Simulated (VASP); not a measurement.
# Ce3CoBr3 (Pm-3m) in VASP: further runs, part 2 of 2

VASP 6.6.1.

### Step 6. Relaxation of cell and atoms, PBEsol+D4

This run uses another cell than the first one, of 29.44 Å³/atom.

File INCAR:

```
SYSTEM = Ce3CoBr3
PREC = Accurate
ENCUT = 600
EDIFF = 1E-6
ISMEAR = 1
SIGMA = 0.001
LREAL = .FALSE.
LASPH = .TRUE.
NELM = 60
ALGO = Normal
ISIF = 3
LWAVE = .FALSE.
LCHARG = .FALSE.
GGA = PS
IVDW = 13
IBRION = 2
NSW = 60
EDIFFG = -0.01
```

File KPOINTS:

```
regular mesh
0
G
  3 3 3
  0 0 0
```

File POSCAR:

```
Ce3CoBr3
1.0
    5.9065330000      0.0000000000      0.0000000000
    0.0000000000      5.9065330000      0.0000000000
    0.0000000000      0.0000000000      5.9065330000
Ce Co Br
3 1 3
Direct
    0.5000000000      0.5000000000      0.0000000000
    0.0000000000      0.5000000000      0.5000000000
    0.5000000000      0.0000000000      0.5000000000
    0.5000000000      0.5000000000      0.5000000000
    0.5000000000      0.0000000000      0.0000000000
    0.0000000000      0.5000000000      0.0000000000
    0.0000000000      0.0000000000      0.5000000000
```

Potentials or basis: VASP PAW PBE potentials, release 64 (Ce, Co, Br).

Run with:

```bash
> cat potpaw_PBE.64/Ce/POTCAR potpaw_PBE.64/Co/POTCAR potpaw_PBE.64/Br/POTCAR > POTCAR
> mpirun -np 1 vasp_std > vasp.out
```

OUTCAR:

```text
SYSTEM = Ce3CoBr3
   PREC = Accurate
   ENCUT = 600
   EDIFF = 1E-6
   ISMEAR = 1
   LREAL = .FALSE.
   LASPH = .TRUE.
   NELM = 60
   ISIF = 3
   GGA = PS
   IVDW = 13
   IBRION = 2
   NSW = 60
   EDIFFG = -0.01

 ion  position               nearest neighbor table
   1  0.500  0.500  0.000-   4 2.95   5 2.95   6 2.95   4 2.95   5 2.95   6 2.95
   2  0.000  0.500  0.500-   4 2.95   6 2.95   7 2.95   6 2.95   7 2.95   4 2.95
   3  0.500  0.000  0.500-   4 2.95   5 2.95   7 2.95   5 2.95   4 2.95   7 2.95
   4  0.500  0.500  0.500-   1 2.95   2 2.95   3 2.95   1 2.95   3 2.95   2 2.95
   5  0.500  0.000  0.000-   1 2.95   3 2.95   3 2.95   1 2.95
   6  0.000  0.500  0.000-   1 2.95   2 2.95   2 2.95   1 2.95
   7  0.000  0.000  0.500-   2 2.95   3 2.95   2 2.95   3 2.95

  LATTYP: Found a simple cubic cell.
 ALAT       =     5.9065330000

  Lattice vectors:

 A1 = (   5.9065330000,   0.0000000000,   0.0000000000)
 A2 = (   0.0000000000,   5.9065330000,   0.0000000000)
 A3 = (   0.0000000000,   0.0000000000,   5.9065330000)

Analysis of symmetry for initial positions (statically):
=====================================================================
 Subroutine PRICEL returns:
 Original cell was already a primitive cell.

 Routine SETGRP: Setting up the symmetry group for a
 simple cubic supercell.

 Subroutine GETGRP returns: Found 48 space group operations
 (whereof 48 operations were pure point group operations)
 out of a pool of 48 trial point group operations.

The static configuration has the point symmetry O_h .

Analysis of symmetry for dynamics (positions and initial velocities):
=====================================================================
 Subroutine PRICEL returns:
 Original cell was already a primitive cell.

 Routine SETGRP: Setting up the symmetry group for a
 simple cubic supercell.

 Subroutine GETGRP returns: Found 48 space group operations
 (whereof 48 operations were pure point group operations)
 out of a pool of 48 trial point group operations.

The dynamic configuration has the point symmetry O_h .

 Subroutine INISYM returns: Found 48 space group operations
 (whereof 48 operations are pure point group operations),
 and found     1 'primitive' translations

----------------------------------------------------------------------------------------

                                     Primitive cell

  volume of cell :     206.0620

  direct lattice vectors                    reciprocal lattice vectors
     5.906533000  0.000000000  0.000000000     0.169304057  0.000000000  0.000000000
     0.000000000  5.906533000  0.000000000     0.000000000  0.169304057  0.000000000
     0.000000000  0.000000000  5.906533000     0.000000000  0.000000000  0.169304057

  length of vectors
     5.906533000  5.906533000  5.906533000     0.169304057  0.169304057  0.169304057

  position of ions in fractional coordinates (direct lattice)
     0.500000000  0.500000000  0.000000000
     0.000000000  0.500000000  0.500000000
     0.500000000  0.000000000  0.500000000
     0.500000000  0.500000000  0.500000000
     0.500000000  0.000000000  0.000000000
     0.000000000  0.500000000  0.000000000
     0.000000000  0.000000000  0.500000000

  ion indices of the primitive-cell ions
   primitive index   ion index
                 1           1
                 2           2
                 3           3
                 4           4
                 5           5
                 6           6
                 7           7

----------------------------------------------------------------------------------------

 KPOINTS: regular mesh

Automatic generation of k-mesh.
 Grid dimensions read from file:
 generate k-points for:    3    3    3

 Generating k-lattice:

  Cartesian coordinates                     Fractional coordinates (reciprocal lattice)
     0.056434686  0.000000000  0.000000000     0.333333333  0.000000000  0.000000000
     0.000000000  0.056434686  0.000000000     0.000000000  0.333333333  0.000000000
     0.000000000  0.000000000  0.056434686     0.000000000  0.000000000  0.333333333

  Length of vectors
     0.056434686  0.056434686  0.056434686

  Shift w.r.t. Gamma in fractional coordinates (k-lattice)
     0.000000000  0.000000000  0.000000000

 Subroutine IBZKPT returns following result:
 ===========================================

 Found      4 irreducible k-points:

 Following reciprocal coordinates:
            Coordinates               Weight
  0.000000  0.000000  0.000000      1.000000
  0.333333  0.000000  0.000000      6.000000
  0.333333  0.333333  0.000000     12.000000
  0.333333  0.333333  0.333333      8.000000
   k-points           NKPTS =      4   k-points in BZ     NKDIM =      4   number of bands    NBANDS=     39
   number of dos      NEDOS =    301   number of ions     NIONS =      7
   total plane-waves  NPLWV = 110592
   dimension x,y,z NGX =    48 NGY =   48 NGZ =   48
   dimension x,y,z NGXF=    96 NGYF=   96 NGZF=   96
   ions per type =               3   1   3
   NGX,Y,Z   is equivalent  to a cutoff of  13.51, 13.51, 13.51 a.u.
   NGXF,Y,Z  is equivalent  to a cutoff of  27.02, 27.02, 27.02 a.u.
 SYSTEM =  Ce3CoBr3
   PREC   = accura    normal or accurate (medium, high low for compatibility)
   ISTART =      0    job   : 0-new  1-cont  2-samecut
   ICHARG =      2    charge: 1-file 2-atom 10-const
   ISPIN  =      1    spin polarized calculation?
   LNONCOLLINEAR =      F non collinear calculations
   LSORBIT =      F    spin-orbit coupling
   LASPH  =      T    aspherical Exc in radial PAW
   ENCUT  =  600.0 eV  44.10 Ry    6.64 a.u.  11.80 11.80 11.80*2*pi/ulx,y,z
   NELM   =     60;   NELMIN=  2; NELMDL= -5     # of ELM steps
   EDIFF  = 0.1E-05   stopping-criterion for ELM
   LREAL  =      F    real-space projection
   EDIFFG = -.1E-01   stopping-criterion for IOM
   NSW    =     60    number of steps for IOM
   IBRION =      2    ionic relax: 0-MD 1-quasi-New 2-CG
   NFREE  =      1    steps in history (QN), initial steepest desc. (CG)
   ISIF   =      3    stress and relaxation
   ISYM   =      2    0-nonsym 1-usesym 2-fastsym
   POTIM  = 0.5000    time-step for ionic-motion
   TEBEG  =    0.0;   TEEND  =   0.0 temperature during run
   PSTRESS=    0.0 pullay stress
   NELECT =      66.0000    total number of electrons
   NUPDOWN=      -1.0000    fix difference up-down
   EMIN   =  10.00;   EMAX   =-10.00  energy-range for DOS
   EFERMI =   0.00;   METHOD = LEGACY
   ISMEAR =     1;   SIGMA  =   0.00  broadening in eV -4-tet -1-fermi 0-gaus
   EFERMI_NEDOS =   21; number of points for ismear=-14 and -15
   IALGO  =     38    algorithm
   IMIX   =      4    mixing-type and parameters
     AMIX     =   0.40;   BMIX     =  1.00
     AMIX_MAG =   1.60;   BMIX_MAG =  1.00
  volume/ion in A,a.u.               =      29.44       198.65
  Fermi-wavevector in a.u.,A,eV,Ry     =   1.120100  2.116682 17.070199  1.254624
  Thomas-Fermi vector in A             =   2.256744
   LORBIT       =      0    0 simple, 1 ext, 2 COOP (PROOUT), +10 PAW based schemes
   GGA     = PS    functional components
   LHFCALC =     F    Hartree Fock is set to
   AEXX    =    0.0000 exact exchange contribution
   IVDW    =    13    specifies the selected vdW correction
   LEPSILON=     F    determine dielectric tensor
   LRPA    =     F    only Hartree local field effects (RPA)
 conjugate gradient relaxation of ions
 non-spin polarized calculation
 Methfessel and Paxton  Order N= 1 SIGMA  =   0.00
  energy-cutoff  :      600.00
  volume of cell :      206.06
 maximum number of plane-waves:      6931
 NGX is ok and might be reduce to    48
   NGX = 23   NGY = 23   NGZ = 23

--------------------------------------- Ionic step        1  -------------------------------------------

 number of electron      66.0000002 magnetization

 Free energy of the ion-electron system (eV)
  ---------------------------------------------------
  ext. energy  EPLUGINS =         0.00000000
  ---------------------------------------------------
  free energy    TOTEN  =       -39.05238238 eV

  energy without entropy =      -39.05230430  energy(sigma->0) =      -39.05235635

------------------------ aborting loop because EDIFF is reached ----------------------------------------

  DFT-D4 for vdW energy calculation

  Edisp (eV):   -1.19400
[... 36 lines left out ...]
--------------------------------------- Ionic step        2  -------------------------------------------

 number of electron      65.9999988 magnetization

 E-fermi :   6.7855     XC(G=0): -10.1524

 val. band max:        6.7139753448   @ k =   0.3333   0.3333   0.3333
 cond. band min:       6.7856825603   @ k =   0.3333   0.3333   0.3333
 fundamental gap:      0.0717072155
 Fermi energy:         6.7855330152

 k-point     1 :       0.0000    0.0000    0.0000
  band No.  band energies     occupation
      1     -28.0330      2.00000
      2     -27.9465      2.00000
      3     -27.9465      2.00000
      4     -11.3487      2.00000
      5     -11.3487      2.00000
      6     -11.3487      2.00000
[... 201 lines left out ...]
--------------------------------------- Ionic step        3  -------------------------------------------

 number of electron      65.9999987 magnetization

 Free energy of the ion-electron system (eV)
  ---------------------------------------------------
  ext. energy  EPLUGINS =         0.00000000
  ---------------------------------------------------
  free energy    TOTEN  =       -39.24707216 eV

  energy without entropy =      -39.24699408  energy(sigma->0) =      -39.24704614

 E-fermi :   6.4626     XC(G=0):  -9.9896

 val. band max:        6.3965205044   @ k =   0.3333   0.0000   0.0000
 cond. band min:       6.4627992882   @ k =   0.3333   0.3333   0.3333
 fundamental gap:      0.0662787838
 Fermi energy:         6.4626497430

 k-point     1 :       0.0000    0.0000    0.0000
  band No.  band energies     occupation
      1     -28.3839      2.00000
      2     -28.3103      2.00000
      3     -28.3103      2.00000
      4     -11.6457      2.00000
      5     -11.6457      2.00000
      6     -11.6457      2.00000
[... 195 lines left out ...]
  FREE ENERGIE OF THE ION-ELECTRON SYSTEM (eV)
  ---------------------------------------------------
  free  energy   TOTEN  =       -40.5596680025 eV

  energy  without entropy=      -40.5595899231  energy(sigma->0) =      -40.55964198

 reached required accuracy - stopping structural energy minimisation
```

Run time: 3.2 min. Hardware: 1 thread of Intel Xeon Platinum 8488C (Sapphire Rapids), shared host; peak memory 0.37 GiB.

What came out:

| Quantity | Value |
| --- | --- |
| Free energy | -40.5597 eV |
| Relaxed volume | 26.71 Å³/atom |
| Relaxed cell | a = 5.718 Å, b = 5.718 Å, c = 5.718 Å, α = 90.00°, β = 90.00°, γ = 90.00° |
| Space group after relaxing (to 0.1 Å) | Pm-3m (No. 221) |
| Energy gained by relaxing | 44.8 meV/atom |
| Ionic steps | 3 |
| Pressure after relaxing | 0.0 GPa |
| Band gap on the k mesh | zero (bands 33 and 34 overlap by 0.14 eV) |
| Dispersion energy per atom | -0.188 eV |

Step by step:
```csv
step,energy change (eV),largest force (eV/Å),pressure (GPa),volume (Å³)
1,0.0000,0.0000,-4.83,206.06
2,-0.2695,0.0000,2.27,180.72
3,-0.3133,0.0000,0.02,187.00
```

Final structure:
```
Ce Co Br
1.0
     5.71847    0.00000    0.00000
     0.00000    5.71847    0.00000
     0.00000    0.00000    5.71847
Ce Co Br
3 1 3
Cartesian
  2.8592 2.8592 0.0000
  0.0000 2.8592 2.8592
  2.8592 0.0000 2.8592
  2.8592 2.8592 2.8592
  2.8592 0.0000 0.0000
  0.0000 2.8592 0.0000
  0.0000 0.0000 2.8592
```

Caveat: the PAW data sets were made with another functional, which shifts forces and pressure a little; spin-orbit coupling is left out, which moves the levels of the heavy elements; the run has no spin polarisation; semilocal functionals describe open f shells poorly, which spoils levels, moments and volumes.

### Step 7. The runs side by side

```tsv
task	level	cell	cutoff (eV)	smearing	gap on the mesh (eV)	pressure (GPa)	relaxed volume (Å³/atom)
single point	PBEsol	a = 5.777 Å, 7 atoms	520	fermi-dirac 0.1 eV	none	-0.3	-
single point	PBEsol	a = 5.792 Å, 7 atoms	520	fermi-dirac 0.15 eV	none	-0.4	-
relaxation of cell and atoms	PBEsol	relaxed from a = 5.907 Å, 7 atoms	600	fermi-dirac 0.1 eV	none	0.0	27.42
relaxation of cell and atoms	PBEsol	relaxed from a = 5.907 Å, 7 atoms	600	fermi-dirac 0.15 eV	none	0.0	27.52
relaxation of cell and atoms	PBEsol+D4	relaxed from a = 5.907 Å, 7 atoms	600	methfessel-paxton 0.001 eV	none	0.0	26.71
```

Alike in all rows: potentials or basis VASP PAW PBE potentials, release 64 (Ce, Co, Br); no spin polarisation; k mesh 3 × 3 × 3.

Caveats: some runs use coarse meshes; the PAW data sets were made with another functional, which shifts forces and pressure a little; spin-orbit coupling is left out, which moves the levels of the heavy elements; the run has no spin polarisation; semilocal functionals describe open f shells poorly, which spoils levels, moments and volumes; the highest band isn't always empty, so the run may have too few bands (at least some runs).

Total energies depend on the potentials used, so only differences within one code and one set of settings carry meaning.

The gap in the log of VASP goes by the Fermi energy; the results here count the filled bands.

In VASP's log, the TOTEN of an electronic step leaves out the dispersion correction, which the final TOTEN includes.

Refining the calculation:

The output of some of the VASP runs behind these results holds a warning:

```
Your highest band is occupied at some k-points! Unless you are
performing a calculation for an insulator or semiconductor, without
unoccupied bands, you have included TOO FEW BANDS!! Please increase
the parameter NBANDS in file INCAR to ensure that the highest band
is unoccupied at all k-points. It is always recommended to include
a few unoccupied bands to accelerate the convergence of
molecular-dynamics runs (even for insulators or semiconductors),
since the presence of unoccupied bands improves wavefunction
prediction and helps to suppress 'band-crossings'.
```

With so few bands the highest one wasn't always empty. A run without an empty band can't tell whether further states should be occupied, and if they should, its results are off.

The runs in the next table were repeated with the change shown and all else as before. The warning no longer appears. Rows with the same label are different runs. No other runs are compared here.

| run | change | quantity | first run | second run |
| --- | --- | --- | --- | --- |
| Ce3CoBr3, PBEsol, 3×3×3 mesh, fixed geometry, input cell of 27.76 Å³ per atom; its input isn't in this part, but step 7 uses its results | NBANDS 42 → 59 | pressure (GPa) | -0.40 | -0.25 |
| Ce3CoBr3, PBEsol, 3×3×3 mesh, relaxed cell, input cell of 29.44 Å³ per atom; its input isn't in this part, but step 7 uses its results | NBANDS default → 55 | relaxed volume per atom (Å³) | 27.52 | 27.70 |
| Ce3CoBr3, PBEsol, 3×3×3 mesh, fixed geometry, input cell of 27.55 Å³ per atom; its input isn't in this part, but step 7 uses its results | NBANDS 42 → 59 | pressure (GPa) | -0.25 | -0.19 |
| Ce3CoBr3, PBEsol, 3×3×3 mesh, relaxed cell, input cell of 29.44 Å³ per atom; its input isn't in this part, but step 7 uses its results | NBANDS default → 55 | relaxed volume per atom (Å³) | 27.42 | 27.49 |

As far as this setting goes, the second runs' values are the better ones. The other settings and the input cells are as before, and weren't tested. What the text above works out from the first values needs another look.

All runs used VASP 6.6.1, the later ones in a build with local bug fixes. The second runs took 78 s to 272 s each on one core of an Intel Xeon, on a shared host.
